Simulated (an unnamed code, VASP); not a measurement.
**MgCdS4: VASP beside the unnamed code**

```xyz
6
Lattice="6.0412 0.0000 0.0000 0.0000 6.0412 0.0000 0.0000 0.0000 3.8041" Properties=species:S:1:pos:R:3 pbc="T T T"
Mg    0.0000    0.0000    1.9021
Cd    3.0206    3.0206    1.9021
S     4.0591    0.0000    0.0000
S     1.9821    0.0000    0.0000
S     0.0000    1.9821    0.0000
S     0.0000    4.0591    0.0000
```

Alike in both runs: functional PBE; k mesh 4 × 4 × 4; occupations gaussian, width 0.1 eV; no spin polarisation.

The unnamed code relaxed the structure, and its values are those at the end. VASP's run is a single point on that final structure, the one shown.

|  | VASP | unnamed code |
| --- | --- | --- |
| version | VASP 6.6.1 | unnamed code |
| potentials or method | VASP PAW PBE potentials, release 64 (Mg_sv, Cd_sv_GW, S), cutoff 600 eV | scalar-relativistic, plane waves, PAW |
| valence electrons in the cell | 54 | 54 |

```tsv
	VASP	unnamed code	unnamed code less VASP
gap on the k mesh at the Fermi level (eV)	none	none	-
rms of the force components (eV/Å)	0.043	0.010	-0.0330
```

A gap of «none» marks a metal or a gap that the smearing closes.

The k mesh is coarse, so the values compare programs but aren't converged. Noted on VASP's run: the cutoff is short for stress, so the pressure is rough.

Follow-up:

There is a fault in the input of the VASP run above. ENCUT = 600 eV leaves little margin over the default cutoff (ENMAX) of the Mg_sv potential. An incomplete basis shows most in the stress, where it acts as a false pressure (Pulay stress), and so also in a relaxed cell. The usual choice for stresses is about 1.3 times the largest ENMAX.

The run was repeated with this line in the INCAR, and nothing else changed:

```
ENCUT = 650
```

|  | first run | second run |
| --- | --- | --- |
| pressure (GPa) | -0.33 | -0.26 |
| largest force on an atom (eV/Å) | 0.092 | 0.092 |

Here the changes are small in absolute terms, which could only be known by checking.

Both runs used VASP 6.6.1, the later one in a build with local bug fixes that don't change this comparison.

Command lines:

- VASP: `mpirun -np 1 vasp_std > vasp.out`
- unnamed code: `dft run input.yaml --threads 1 --pin off --max-ram 2560MiB --backend cpu --events-out ev --progress --plain --runs-dir out`
